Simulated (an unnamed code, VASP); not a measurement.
**C in two plane-wave programs**

Aim: how closely do two programs agree when they are given the same cell, functional and k mesh? The cell is taken from a series of runs on this material, whose earlier steps may have relaxed, scaled, displaced or heated it; both programs get it as it stands.

Main program and level: unnamed code; plane waves, with VASP 6.6.1 beside it; LDA.

## 1. Starting point

The cell holds 2 atoms: 2 C. Its edges and angles: a = 2.445 Å, b = 2.445 Å, c = 23.800 Å, α = 90.0°, β = 90.0°, γ = 120.0°. Vacuum lies along c.

## 2. The unnamed code: zone-centre phonons, LDA

The unnamed code runs on its default PAW (the set named soft_2) files.

Second derivatives magnify differences that forces hide, and they need a tight electronic threshold.

Input file input.yaml:

```yaml
crystal:
  lattice:
    - [2.4447053745, 0.0, 0.0]
    - [-1.2223526873, 2.1171769591, 0.0]
    - [0.0, 0.0, 23.8]
  atoms:
    - { symbol: C, position: [0.3333333333, 0.6666666667, 0.4201680672] }
    - { symbol: C, position: [0.6666666667, 0.3333333333, 0.4201680672] }
  periodic: [true, true, false]
kpoints:
  mp_grid: { grid: [21, 21, 1] }
hamiltonian:
  xc: lda
scf:
  occupations: { method: methfessel_paxton, width: 0.15 }
output:
  eigenvalues: true
phonons:
  method: dfpt
```

Run with:

```bash
$ dft run input.yaml --threads 8 --pin off --max-ram 14336MiB --backend cpu --events-out ev --progress --plain --runs-dir out
```

Numbers of over 12 decimals in the logs are rounded to 6 here.

The log of the run:

```text
Warning: crystal.symmetry: narrowed to the stabiliser of the run's FFT grids — unitary ops 24 → 12. A phonons.method: dfpt run fills in the rows of the dynamical matrix that it does not solve by its symmetry operations, which is exact only for operations that map its FFT grids onto themselves: filled in by any other, the frequencies could depend on the order in which like atoms are typed, or, by more than the grids' own error, on where the crystal sits among the grids' points. Excluded: 12 operations. The run can therefore solve more perturbations, solve them on more k-points, or both, and cost more. [rest of the remark cut]
Engine: dft, aarch64-unknown-linux-gnu
Pseudopotentials: kind: paw
Pseudopotential: C, paw, valence charge 4, recommended cutoff 420 eV (normal), C.paw
Functional definition: SPW92
  exchange = slater_x
  correlation = pw_c
Crystal: 2 atoms, lattice volume = 123.186 Å³
Basis set: ecut = 420 eV, 2341 PW (Γ), exchange–correlation on 36×36×320 points (8 copies of the dense FFT grid, shifted against one another)
Bands: 8, of which v1, the nominal top of the filled ones, is band 4 counted from 1 (3 counted from 0)
Symmetry: 24 space group operations
k-points: 121 of 441 (irreducible under 2 space group operations, time reversal used)
Non-local potential: C, projectors of the file, l = 0: 2, l = 1: 2, l = 2: 1
PAW form: soft (Blöchl's): semilocal exchange-correlation on the pseudo side does not see the compensation charge
PAW frozen core: C, regenerated for the run's functional, and the local potential with it (the file was generated under x = pbe(κ = 0.804, μ = 0.219515), c = pbe(β = 0.066725))
PAW one-centre angular grid: C, 110 points (default); XC on 64 Gauss nodes
Initial density: superposition of atomic densities (neutral atoms: chi_scale 0, normalization atom), corrected by the library's trained network
Initial wavefunctions: pseudopotential atomic-orbital guess
Functional: x = slater, c = lda
SCF iter   1: F=—  HF=-485.916827 eV  |F-HF|=—  |Δ(HF+E_count)|=         —  Δρ=2.58e-3  dr2=3.13e-3  ethr=1.77e-3  ⟨swp⟩=7.9  Hψ=9195  notcnv=0
preconditioner: auto → LDOS  [metal: Δε(μ)=0.000 eV  Ē_g=16.343 eV  σ=0.150 eV  W_gap=0.00  n_scr=12 (ndim 8)  ℏωp=9.5 eV  f_vac=0.813  D(μ)=0.10/eV (n_scr^D=2)  β→1.0]
SCF iter   2: F=—  HF=-485.917746 eV  |F-HF|=—  |Δ(HF+E_count)|=   9.19e-4  S|Δr|=    0.00e0  Δρ=3.75e-4  dr2=1.86e-4  ethr=3.91e-5  ⟨swp⟩=2.9  Hψ=3132  notcnv=0
SCF iter   3: F=—  HF=-485.917659 eV  |F-HF|=—  |Δ(HF+E_count)|=   8.71e-5  S|Δr|=    0.00e0  Δρ=8.23e-5  dr2=7.70e-6  ethr=2.33e-6  ⟨swp⟩=2.7  Hψ=1644  notcnv=0
SCF iter   4: F=—  HF=-485.917658 eV  |F-HF|=—  |Δ(HF+E_count)|=   9.33e-7  S|Δr|=    0.00e0  Δρ=7.65e-6  dr2=3.42e-8  ethr=9.63e-8  ⟨swp⟩=3.1  Hψ=1740  notcnv=0
SCF iter   5: F=—  HF=-485.917661 eV  |F-HF|=—  |Δ(HF+E_count)|=   2.56e-6  S|Δr|=    0.00e0  Δρ=6.70e-7  dr2=9.06e-10  ethr=4.28e-10  ⟨swp⟩=3.3  Hψ=1825  notcnv=0
SCF iter   6: F=—  HF=-485.917661 eV  |F-HF|=—  |Δ(HF+E_count)|=   2.86e-9  S|Δr|=    0.00e0  Δρ=9.85e-8  dr2=1.26e-11  ethr=1.13e-11  ⟨swp⟩=2.9  Hψ=1684  notcnv=0
SCF iter   7: F=-485.917661 eV  HF=-485.917661 eV  |F-HF|=4.21e-12  |Δ(HF+E_count)|=  1.71e-11  S|Δr|=    0.00e0  Δρ=7.02e-9  dr2=1.38e-13  ethr=1.00e-12  ⟨swp⟩=13.8  Hψ=8143  notcnv=0
SCF 1 converged in 7 iterations: F = -485.917661 eV  dr2 = 1.38e-13
  greatest PAW one-centre occupation: 0.671 electrons in one spin orbital (limit 2), on the C atom at site 1 (counted from 0), in its partial waves of l = 0
DFPT response loops at Γ: preconditioner auto → none (partly filled bands, converged f_vac=0.822); β = 0.50; Broyden in place of MSR1
SCF converged after 7 iterations
Stability not checked: this state was not tested for a lower state beside it, because cold or Methfessel-Paxton smearing, or corrected tetrahedra, fill the levels in a way that the test cannot read (fill_not_monotonic; see scf.lower_state_search)
Free energy (F): -485.917661 eV
Harris-Foulkes:  -485.917661 eV  (|F-HF|=4.21e-12)
Internal energy: -485.917277 eV  (E = F + TS)
E sigma→0 (E₀):  -485.917565 eV
Entropy (-TS):   -0.000384 eV (-0.192 meV/atom)
Fermi energy:    -4.479772 eV
Step filling:    the computed levels leave a gap of 0.0000 eV = 0.0 smearing widths at the electron count; against every level under it full and every level over it empty, smearing changes F+E_penalty+E_count by -0.384 meV and its σ→0 estimate by -0.288 meV
--- Per-component energies (eV) ---
  E_band       = -109.134918
  E_kinetic    = 183.049286
  E_local      = -6250.384430  (includes V_loc(G=0)·N_el)
  E_nonlocal   = 57.150739
  E_hartree    = 3017.475614
  E_xc         = -95.216388
  E_vxc        = -118.385641  (∫ρ·V_xc dr)
  E_paw        = -183.935809  (= ΣΔE_a)
  E_vpaw       = -15.516105  (= ΣTr[D̂ρ^β])
  E_aug_tail   = 0.000020  (compensation charges beyond the density's cutoff)
  E_ewald      = 2785.818026
  E_core_change = 0.125665  (= ΣΔE_core)
  E_smearing   = -0.000384  (= −TS)
  E_closure    = 0.000000  (closes the sum)
  Σ components = -485.917661   (vs F -485.917661, Δ=0.00e0)
--- Band table (eV; the first three rows and the last of 121) ---
  k-point 0: bands = ["-23.9867", "-12.2973", "-7.5024", "-7.5024", "-1.1450 (-1.1451°)", "-0.2073 (-0.2214°)", "0.4539", "0.7172"]
  k-point 1: bands = ["-23.9327", "-12.2316", "-7.7188", "-7.6214", "-1.0716 (-1.0718°)", "-0.1325 (-0.1464°)", "0.5296", "0.7926"]
  k-point 2: bands = ["-23.7708", "-12.0354", "-8.3290", "-7.9474", "-0.8514 (-0.8515°)", "0.0919 (0.0783°)", "0.7566", "1.0184"]
  k-point 120: bands = ["-20.0458", "-14.5533", "-13.2158", "-7.7064", "-1.1296", "4.3231 (4.3231°)", "5.1827", "6.1271"]
  ° read free of the cell's end (the report's vacuum.weakly_bound_levels)
--- Phonons (Γ-DFPT): 2 representative perturbations + reference, on 121 of 441 k-points (Σ response iterations 10) ---
  ASR residual: 1.282e-5 → 0.000e0 eV/Å²; symmetrization residual: 5.440e-7 eV/Å²
  The last average, over the group as it would stand without the narrowing to the FFT grids, took up to 1.421e-14 eV/Å² of the zone centre's force constants
  ASR residual per site (eV/Å²): 1.28e-5 1.28e-5
  Γ frequencies (cm⁻¹): 0.00 0.00 0.00 897.84 1549.18 1549.18
  non-analytic LO–TO correction: not included (Born effective charges unavailable; polar crystals: no LO–TO splitting at Γ)
```

The job ended after 4.4 s (8 threads of Arm Neoverse V2, shared host).

In the SCF lines HF is the Harris–Foulkes energy and dr2 the Hartree energy of the density residual, in eV; the loop may stop once dr2 is under the threshold and the program's other checks hold. Hψ counts applications of the Hamiltonian.

## 3. VASP: zone-centre phonons, LDA

The same cell, functional (in two slightly different forms), mesh and smearing now go to VASP, with its own data sets.

Lines of VASP's logs that name or quote its potential files are left out.

Input file INCAR:

```
SYSTEM = C
PREC = Accurate
ENCUT = 600
EDIFF = 1E-08
NELM = 120
ISMEAR = 1
SIGMA = 0.15
LREAL = .FALSE.
ALGO = Normal
GGA = PW92
NBANDS = 10
LORBIT = 11
LWAVE = .FALSE.
LCHARG = .FALSE.
ISIF = 2
LDIPOL = .TRUE.
IDIPOL = 3
DIPOL = 0.5 0.5 0.42
LVHAR = .TRUE.
IBRION = 8
LASPH = .TRUE.
GGA_COMPAT = .FALSE.
NELMDL = -8
KPAR = 2
```

Input file POSCAR:

```
C
1.0
    2.4447053745      0.0000000000      0.0000000000
   -1.2223526873      2.1171769591      0.0000000000
    0.0000000000      0.0000000000     23.8000000000
C
2
Direct
    0.3333333332      0.6666666668      0.4201680672
    0.6666666666      0.3333333334      0.4201680672
```

Input file KPOINTS:

```
Automatic mesh
0
Gamma
21 21 1
0 0 0
```

PAW data sets: C (LDA family, release 64).

Run with:

```bash
$ mpirun -np 2 vasp_std
```

The log of the run:

```text
[banner, memory and clock lines left out]
running    2 mpi-ranks, on    1 nodes
 distrk:  each k-point on    1 cores,    2 groups
 distr:  one band on    1 cores,    1 groups

 POSCAR found type information on POSCAR C
 POSCAR found :  1 types and       2 ions
|                                                                             |
|               ----> ADVICE to this user running VASP <----                  |
|                                                                             |
|     You enforced a specific xc type in the INCAR file but a different       |
|     [... a line on the potential file left out ...]
|     I HOPE YOU KNOW WHAT YOU ARE DOING!                                     |
|                                                                             |

 LDA part: xc-table for (Slater(with rela. corr.)+PW92), standard interpolation
 POSCAR, INCAR and KPOINTS ok, starting setup
 FFT: planning ... GRIDC
 FFT: planning ... GRID_SOFT
 FFT: planning ... GRID
 WAVECAR not read
 entering main loop
       N       E                     dE             d eps       ncg     rms          rms(c)
DAV:   1     0.660191559965E+02    0.66019E+02   -0.34315E+03   960   0.639E+02
DAV:   2    -0.156264861297E+02   -0.81646E+02   -0.65527E+02  1408   0.122E+02
DAV:   3    -0.217118115228E+02   -0.60853E+01   -0.60834E+01  1378   0.487E+01
DAV:   4    -0.217658924053E+02   -0.54081E-01   -0.54073E-01  1556   0.513E+00
DAV:   5    -0.217660954393E+02   -0.20303E-03   -0.20302E-03  1404   0.287E-01
DAV:   6    -0.217660965362E+02   -0.10970E-05   -0.10965E-05  1490   0.189E-02
DAV:   7    -0.217660965471E+02   -0.10884E-07   -0.11649E-07  1476   0.134E-03
DAV:   8    -0.217660965474E+02   -0.25898E-09   -0.64120E-10  1522   0.990E-05    0.667E+00
DAV:   9    -0.206299979896E+02    0.11361E+01   -0.10985E+00  1092   0.617E+00    0.381E+00
DAV:  10    -0.202192504801E+02    0.41075E+00   -0.13992E+00  1380   0.684E+00    0.991E-01
DAV:  11    -0.202109967782E+02    0.82537E-02   -0.28632E-02  1238   0.117E+00    0.181E-01
DAV:  12    -0.202099408696E+02    0.10559E-02   -0.10267E-03  1380   0.197E-01    0.110E-01
DAV:  13    -0.202073097833E+02    0.26311E-02   -0.50144E-03  1204   0.296E-01    0.115E-01
DAV:  14    -0.202073659898E+02   -0.56207E-04   -0.16993E-04  1274   0.721E-02    0.550E-02
[...]
DAV:  18    -0.202091986112E+02   -0.11936E-03   -0.59527E-06  1194   0.108E-02    0.270E-03
DAV:  19    -0.202092330504E+02   -0.34439E-04   -0.12826E-06  1134   0.402E-03    0.561E-03
DAV:  20    -0.202092449901E+02   -0.11940E-04   -0.82999E-08  1170   0.158E-03    0.110E-03
DAV:  21    -0.202092474175E+02   -0.24274E-05   -0.40475E-08  1104   0.732E-04    0.105E-03
DAV:  22    -0.202092483490E+02   -0.93152E-06   -0.17004E-08  1100   0.657E-04    0.100E-04
DAV:  23    -0.202092484236E+02   -0.74569E-07   -0.37925E-10  1254   0.117E-04    0.809E-05
DAV:  24    -0.202092484733E+02   -0.49753E-07   -0.50860E-10  1050   0.111E-04    0.919E-06
DAV:  25    -0.202092484751E+02   -0.18258E-08   -0.18916E-11  1244   0.267E-05
   1 F= -.20209248E+02 E0= -.20209121E+02  d E =-.383802E-03
 Linear response reoptimize wavefunctions to high precision
DAV:   1    -0.202092484781E+02   -0.29938E-08   -0.68674E-12   968   0.267E-05
DAV:   2    -0.202092484781E+02   -0.97771E-11    0.52525E-12  1548   0.157E-06
 Linear response DOF=           2
 Linear response progress:
  Degree of freedom:   1/  2
       N       E                     dE             d eps       ncg     rms          rms(c)
RMM:   1    -0.127438753377E+00   -0.12744E+00    0.84461E-03  9525   0.228E+00
RMM:   2    -0.117475140130E+00    0.99636E-02   -0.45963E-03  8413   0.490E-01    0.251E-01
RMM:   3    -0.117452619589E+00    0.22521E-04   -0.87571E-04  6579   0.213E-01    0.135E-01
RMM:   4    -0.118630900853E+00   -0.11783E-02   -0.92909E-04  6437   0.208E-01    0.148E-02
RMM:   5    -0.118552000055E+00    0.78901E-04   -0.29254E-05  7245   0.344E-02    0.232E-03
RMM:   6    -0.118558205756E+00   -0.62057E-05   -0.15841E-06  7679   0.585E-03    0.736E-04
RMM:   7    -0.118548942516E+00    0.92632E-05   -0.17248E-07  8114   0.195E-03    0.237E-04
RMM:   8    -0.118551173904E+00   -0.22314E-05    0.71177E-08  8722   0.632E-04    0.452E-05
RMM:   9    -0.118550751946E+00    0.42196E-06    0.43040E-07  9225   0.201E-04    0.775E-06
RMM:  10    -0.118550828516E+00   -0.76570E-07    0.16134E-07  9629   0.651E-05    0.640E-06
RMM:  11    -0.118550776131E+00    0.52385E-07    0.45758E-08  9520   0.357E-05    0.806E-07
RMM:  12    -0.118550778857E+00   -0.27254E-08   -0.89028E-10  9602   0.228E-05    0.180E-07
 first order change of Fermi-energy   0.14767E-05
 force on displaced ion       1 direction 1 : -52.974  -0.000   0.000
 Linear response progress:
  Degree of freedom:   2/  2
       N       E                     dE             d eps       ncg     rms          rms(c)
RMM:   1    -0.140565662056E+00   -0.14057E+00    0.12484E-02  2178   0.179E+00
RMM:   2    -0.140214141303E+00    0.35152E-03   -0.14862E-03  1850   0.259E-01    0.183E-01
RMM:   3    -0.140021131144E+00    0.19301E-03   -0.11854E-04  1623   0.803E-02    0.105E-01
RMM:   4    -0.140300843211E+00   -0.27971E-03   -0.16774E-04  1971   0.868E-02    0.855E-03
RMM:   5    -0.140351870985E+00   -0.51028E-04   -0.19573E-05  1824   0.221E-02    0.469E-03
RMM:   6    -0.140473962127E+00   -0.12209E-03   -0.77208E-06  1881   0.112E-02    0.252E-03
RMM:   7    -0.140588470828E+00   -0.11451E-03   -0.67143E-06  2025   0.855E-03    0.135E-03
RMM:   8    -0.140626876809E+00   -0.38406E-04   -0.24458E-06  2150   0.498E-03    0.641E-04
RMM:   9    -0.140627851982E+00   -0.97517E-06   -0.12241E-06  2121   0.300E-03    0.260E-04
RMM:  10    -0.140618735891E+00    0.91161E-05   -0.12417E-07  2180   0.121E-03    0.163E-04
RMM:  11    -0.140611407122E+00    0.73288E-05   -0.52676E-08  2168   0.831E-04    0.637E-05
RMM:  12    -0.140609700026E+00    0.17071E-05   -0.16072E-08  2175   0.193E-04    0.375E-05
RMM:  13    -0.140607892959E+00    0.18071E-05   -0.82735E-09  2166   0.244E-04    0.882E-06
RMM:  14    -0.140607748687E+00    0.14427E-06   -0.52750E-09  2087   0.928E-05    0.548E-06
RMM:  15    -0.140607895532E+00   -0.14685E-06    0.51481E-09  2063   0.791E-05    0.287E-06
RMM:  16    -0.140608432333E+00   -0.53680E-06    0.38108E-10  2084   0.582E-05    0.205E-06
RMM:  17    -0.140608621042E+00   -0.18871E-06   -0.10714E-09  2128   0.281E-05    0.114E-06
RMM:  18    -0.140608777964E+00   -0.15692E-06   -0.67651E-10  1995   0.333E-05    0.231E-07
RMM:  19    -0.140608785105E+00   -0.71412E-08   -0.12657E-08  2032   0.206E-05    0.177E-07
 first order change of Fermi-energy   0.11454E+00
 force on displaced ion       1 direction 3 :  -0.000   0.000 -17.758
 Linear response finished
```

## A check: the dipole correction in a response run

The input of VASP's phonon run in step 3 combines linear response (IBRION = 8) with the dipole correction (LDIPOL). VASP doesn't warn of that, but in this version the combination can spoil the modes that move atoms along the normal.

The rerun leaves the dipole correction out. Changes to INCAR:

```diff
-LDIPOL = .TRUE.
-IDIPOL = 3
-DIPOL = 0.5 0.5 0.42
-LVHAR = .TRUE.
```

Before and after:

| run | LDIPOL |
| --- | --- |
| first run | on |
| rerun | off |
| finite displacements | on |

The modes in cm⁻¹, with imaginary ones negative and each column sorted, so that a row need not be the same vibration throughout:

| no. | first run | rerun | finite displacements | unnamed code, unchanged |
| --- | --- | --- | --- | --- |
| 1 | 0.0 | 0.0 | 0.0 | 0.0 |
| 2 | 0.0 | 0.0 | 0.0 | 0.0 |
| 3 | 0.0 | 0.0 | 0.0 | 0.0 |
| 4 | 896.7 | 896.7 | 896.9 | 897.8 |
| 5 | 1548.8 | 1548.8 | 1561.0 | 1549.2 |
| 6 | 1548.8 | 1548.8 | 1561.0 | 1549.2 |

Finite displacements (IBRION = 6) are an independent check, and do work with the dipole correction. Row by row, the rerun and that check differ by at most 12.2 cm⁻¹. The first run was on 2 MPI ranks of Intel Xeon Platinum 8488C (Sapphire Rapids), shared host. The new runs used another build of VASP 6.6.1, on 2 MPI ranks of AMD EPYC (Zen 3) in a virtual machine, shared host.

Row by row, the first run and the rerun differ by at most 0.1 cm⁻¹. Row by row, the rerun and the unnamed code differ by at most 1.2 cm⁻¹. The other numbers above are still those of the first settings.

[end of part 1 of 2]

[Lines on the potential files, build, host, timing and source positions are cut from VASP's logs without a mark.]

[Logs are printed without paths, hosts, clocks, repeated set-up lines and the standing remarks that a program may print on its own settings, such as how far it seeks lower states.]

[Hosts, paths, dates, database ids (printed as entryN), source tags and the programs' standing remarks are cut or masked in the printed files.]

[VASP runs that did not converge can be left out without a line of their own.]
